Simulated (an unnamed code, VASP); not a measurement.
# Cross-check of SiF (F-SiSi-F chair monolayer) between VASP and the unnamed code, part 2 of 2

Aim: how closely do two programs agree when they are given the same cell, functional and k mesh? The structure shown is the start of the unnamed-code relaxation below; VASP solves that cell, so the two are compared at the walk's first step.

VASP 6.6.1 and the unnamed code.

So far: Set-up; the unnamed code: relaxation, r2SCAN with D4.

### 3. VASP: single point, r2SCAN with D4, start cell

Level of this step: r2SCAN with D4; plane waves and PAW (F, Si) (VASP).

The same cell, functional, mesh and smearing now go to VASP, with its own data sets.

Lines of VASP's logs that name or quote its potential files are left out.

Input file INCAR:

```
SYSTEM = SiF
PREC = Accurate
ENCUT = 580
EDIFF = 1E-06
NELM = 120
ISMEAR = -1
SIGMA = 0.05
LREAL = .FALSE.
ALGO = Normal
METAGGA = R2SCAN
IVDW = 13
VDW_S6 = 1
VDW_S8 = 0.6018749
VDW_A1 = 0.51559235
VDW_A2 = 5.77342911
LASPH = .TRUE.
NBANDS = 17
LORBIT = 11
LWAVE = .FALSE.
LCHARG = .FALSE.
ISIF = 2
LDIPOL = .TRUE.
IDIPOL = 3
DIPOL = 0.5 0.5 0.5
LVHAR = .TRUE.
GGA_COMPAT = .FALSE.
EFERMI = MIDGAP
NELMDL = -8
LMIXTAU = .TRUE.
KPAR = 2
```

Input file POSCAR:

```
SiF
1.0
    3.6630000000      0.0000000000      0.0000000000
   -1.8315000000      3.1722510000      0.0000000000
    0.0000000000      0.0000000000     39.2000000000
F Si
2 2
Direct
    0.6666666667      0.3333333333      0.4477040816
    0.3333333333      0.6666666667      0.5522959184
    0.6666666667      0.3333333333      0.4905612245
    0.3333333333      0.6666666667      0.5094387755
```

Input file KPOINTS:

```
Automatic mesh
0
Gamma
12 12 1
0 0 0
```

The projector-augmented-wave data sets are F and Si (PBE family, release 64).

Command:

```sh
$ mpirun -np 2 vasp_std
```

Numbers of over 12 decimals in the logs are rounded to 6 here.

The program printed:

```text
[banner, memory and clock lines left out]
running    2 mpi-ranks, on    1 nodes
 distrk:  each k-point on    1 cores,    2 groups
 distr:  one band on    1 cores,    1 groups

 POSCAR found type information on POSCAR F Si
 POSCAR found :  2 types and       4 ions
|                                                                             |
|               ----> ADVICE to this user running VASP <----                  |
|                                                                             |
|     You enforced a specific xc type in the INCAR file but a different       |
|     [... a line on the potential file left out ...]
|     I HOPE YOU KNOW WHAT YOU ARE DOING!                                     |
|                                                                             |

 LDA part: xc-table for (None), standard interpolation
 POSCAR, INCAR and KPOINTS ok, starting setup
 FFT: planning ... GRIDC
 FFT: planning ... GRID_SOFT
 FFT: planning ... GRID
 WAVECAR not read
 entering main loop
       N       E                     dE             d eps       ncg     rms          rms(c)
DAV:   1     0.170989453766E+03    0.17099E+03   -0.83137E+03   798   0.953E+02
DAV:   2    -0.890056611000E+01   -0.17989E+03   -0.17309E+03   969   0.201E+02
DAV:   3    -0.368417491047E+02   -0.27941E+02   -0.27841E+02   735   0.939E+01
DAV:   4    -0.373774964926E+02   -0.53575E+00   -0.53481E+00   846   0.144E+01
DAV:   5    -0.373831346473E+02   -0.56382E-02   -0.56286E-02   873   0.141E+00
DAV:   6    -0.373832539540E+02   -0.11931E-03   -0.11901E-03   895   0.195E-01
DAV:   7    -0.373832575585E+02   -0.36045E-05   -0.36028E-05   895   0.285E-02
DAV:   8    -0.373832576250E+02   -0.66525E-07   -0.66157E-07   789   0.362E-03    0.101E+01
DAV:   9    -0.336695128535E+02    0.37137E+01   -0.22199E+00   716   0.134E+01    0.650E+00
DAV:  10    -0.316303557902E+02    0.20392E+01   -0.87568E-01   796   0.105E+01    0.269E+00
DAV:  11    -0.347033308201E+02   -0.30730E+01   -0.79274E-01   753   0.111E+01    0.425E-01
DAV:  12    -0.313237828831E+02    0.33795E+01   -0.32082E-01   698   0.702E+00    0.482E-01
DAV:  13    -0.332147597926E+02   -0.18910E+01   -0.24963E-01   674   0.453E+00    0.464E-01
DAV:  14    -0.332572838930E+02   -0.42524E-01   -0.82675E-03   964   0.879E-01    0.261E-01
[...]
DAV:  98    -0.303170573518E+02   -0.31106E-04   -0.76625E-08   748   0.366E-03    0.738E-03
DAV:  99    -0.303172816432E+02   -0.22429E-03   -0.16760E-04   651   0.184E-01    0.687E-03
DAV: 100    -0.303172191600E+02    0.62483E-04   -0.35207E-04   648   0.262E-01    0.671E-03
DAV: 101    -0.303171957881E+02    0.23372E-04   -0.16438E-05   729   0.521E-02    0.642E-03
DAV: 102    -0.303172341186E+02   -0.38331E-04   -0.30406E-06   790   0.259E-02    0.624E-03
DAV: 103    -0.303178100786E+02   -0.57596E-03   -0.14884E-04   648   0.164E-01    0.594E-03
DAV: 104    -0.303183286953E+02   -0.51862E-03   -0.80798E-05   665   0.123E-01    0.686E-03
DAV: 105    -0.303183280749E+02    0.62049E-06   -0.30515E-07   817   0.577E-03
   1 F= -.30482049E+02 E0= -.30481919E+02  d E =-.259909E-03
```

OUTCAR, selected parts (step 3):

```text
ion  position               nearest neighbor table
   1  0.667  0.333  0.448-   3 1.68
   2  0.333  0.667  0.552-   4 1.68
   3  0.667  0.333  0.491-   1 1.68   4 2.24   4 2.24   4 2.24
   4  0.333  0.667  0.509-   2 1.68   3 2.24   3 2.24   3 2.24

  LATTYP: Found a hexagonal cell.
 ALAT       =     3.6630000000
 C/A-ratio  =    10.7016107016

 Subroutine GETGRP returns: Found 12 space group operations
 (whereof 12 operations were pure point group operations)

The static configuration has the point symmetry D_3d.

 Found     19 irreducible k-points:

   k-points           NKPTS =     19   k-points in BZ     NKDIM =     19   number of bands    NBANDS=     17

   dimension x,y,z NGX =    30 NGY =   30 NGZ =  320
   dimension x,y,z NGXF=    60 NGYF=   60 NGZF=  640

   ENCUT  =  580.0 eV  42.63 Ry    6.53 a.u.   7.19  7.19 76.98*2*pi/ulx,y,z

   NELECT =      22.0000    total number of electrons

 k-points in reciprocal lattice and weights: Automatic mesh
   0.00000000  0.00000000  0.00000000       0.007
   0.08333333 -0.00000000  0.00000000       0.042
   0.16666667 -0.00000000  0.00000000       0.042
   0.25000000  0.00000000  0.00000000       0.042
   0.33333333 -0.00000000  0.00000000       0.042
   0.41666667  0.00000000  0.00000000       0.042
   0.50000000  0.00000000  0.00000000       0.021
   0.08333333  0.08333333  0.00000000       0.042
   0.16666667  0.08333333  0.00000000       0.083
[...]
0.33333333  0.25000000  0.00000000       0.083
   0.33333333  0.33333333  0.00000000       0.014

 dipolmoment           0.000000      0.000000     -0.000000 electrons x Angstroem

 average (electrostatic) potential at core
       1 -89.9120       2 -89.9120       3 -97.7603       4 -97.7603

 E-fermi :  -5.4673

 k-point     1 :       0.0000    0.0000    0.0000
  band No.  band energies     occupation
    ...
      7     -10.7337      2.00000
      8     -10.6097      2.00000
      9     -10.6097      2.00000
     10      -5.6682      1.96467
     11      -5.6682      1.96467
     12      -5.3051      0.07515
     13      -1.5513      0.00000
     14      -1.5513      0.00000
     15       0.3449      0.00000
     16       0.9061      0.00000
    ...

 k-point     2 :       0.0833   -0.0000    0.0000
  band No.  band energies     occupation
    ...
      7     -10.7532      2.00000
      8     -10.6201      2.00000
      9     -10.6149      2.00000
     10      -6.3074      2.00000
     11      -5.8443      1.99894
     12      -5.0291      0.00031
     13      -1.6421      0.00000
     14      -1.1787      0.00000
     15       0.7444      0.00000
     16       1.0425      0.00000
    ...

 k-point     3 :       0.1667   -0.0000    0.0000
  band No.  band energies     occupation
    ...
      7     -10.8051      2.00000
      8     -10.6467      2.00000
      9     -10.6307      2.00000
     10      -7.4000      2.00000
     11      -6.2276      2.00000
     12      -4.6789      0.00000
     13      -1.9649      0.00000
     14      -0.2128      0.00000
     15       1.4090      0.00000
     16       1.7281      0.00000
    ...

  DFT-D4 for vdW energy calculation

  Edisp (eV):   -0.16372

  Total       4.93753     4.93753    -5.75323    -0.00000     0.00000     0.00000
  in kB      17.36720    17.36720   -20.23632    -0.00000     0.00000     0.00000
  external pressure =        4.83 kB  Pullay stress =        0.00 kB

  energy-cutoff  :      580.00
  volume of cell :      455.50
      direct lattice vectors                 reciprocal lattice vectors
     3.663000000  0.000000000  0.000000000     0.273000273  0.157616784  0.000000000
    -1.831500000  3.172251000  0.000000000     0.000000000  0.315233568  0.000000000
     0.000000000  0.000000000 39.200000000     0.000000000  0.000000000  0.025510204

 POSITION                                       TOTAL-FORCE (eV/Angst)
 -----------------------------------------------------------------------------------
      1.83150      1.05742     17.55000         0.000000      0.000000      1.818003
     -0.00000      2.11483     21.65000        -0.000000     -0.000000     -1.818003
      1.83150      1.05742     19.23000        -0.000000     -0.000000     -2.386441
     -0.00000      2.11483     19.97000        -0.000000      0.000000      2.386441
 -----------------------------------------------------------------------------------
    total drift:                                0.000000      0.000000      0.000000

  FREE ENERGIE OF THE ION-ELECTRON SYSTEM (eV)
  ---------------------------------------------------
  free  energy   TOTEN  =       -30.4820490001 eV

  energy  without entropy=      -30.4817890910  energy(sigma->0) =      -30.48191905

 vacuum level on the upper side and lower side of the slab         1.410         1.410

 total charge
# of ion       s       p       d       tot
------------------------------------------
    1        1.744   4.370   0.000   6.114
    2        1.744   4.370   0.000   6.114
    3        0.736   1.003   0.000   1.739
    4        0.736   1.003   0.000   1.739
--------------------------------------------------
tot          4.960  10.747   0.000  15.707

[... 3 further parts left out ...]
```

### 4. Differences

Known differences besides the potentials themselves: VASP keeps PBE cores, the unnamed code makes them for the functional; the unnamed code cuts the interaction across the vacuum, VASP repeats the sheet with a dipole correction; the cutoff is 500 eV in the unnamed code and 580 eV in VASP. Total energies have different zeros and are not compared.

Forces (eV/Å; atoms numbered as in POSCAR):

```tsv
atom	unnamed code x, y, z	VASP x, y, z
F1	0.000, 0.000, 1.978	0.000, 0.000, 1.818
F2	0.000, 0.000, -1.978	0.000, 0.000, -1.818
Si3	0.000, 0.000, -2.579	0.000, 0.000, -2.386
Si4	0.000, 0.000, 2.579	0.000, 0.000, 2.386
```

The forces differ by 102 meV/Å r.m.s., which is 8.3 % of the r.m.s. force of 1.225 eV/Å (both taken over all components). With vacuum in the cell, a pressure given here is an average over mostly empty space and none of the material.

### 5. Outcome

| Property | Result |
| --- | --- |
| r.m.s. force difference (single point, r2SCAN with D4, start cell) | 8.3 % of the r.m.s. force |

In words: The r.m.s. force difference is 8.3 % of the r.m.s. force (single point, r2SCAN with D4, start cell), beyond the 3 % picked in this series as the mark of a large difference. What causes the difference of the single point, r2SCAN with D4, start cell pair stays open here. VASP runs on this material, other cells of it included, that failed, at least at their first try: single point, r2SCAN (not converged). 1 further run of this series is not shown here. Such differences can come from data sets, numerical settings and the points named under the comparisons, not from the functional's error against experiment.

[Lines on the potential files, build, host, timing and source positions are cut from VASP's logs without a mark.]

[Logs are printed without paths, hosts, clocks, repeated set-up lines and the standing remarks that a program may print on its own settings, such as how far it seeks lower states.]

[Hosts, paths, dates, database ids (printed as entryN), source tags and the programs' standing remarks are cut or masked in the printed files.]
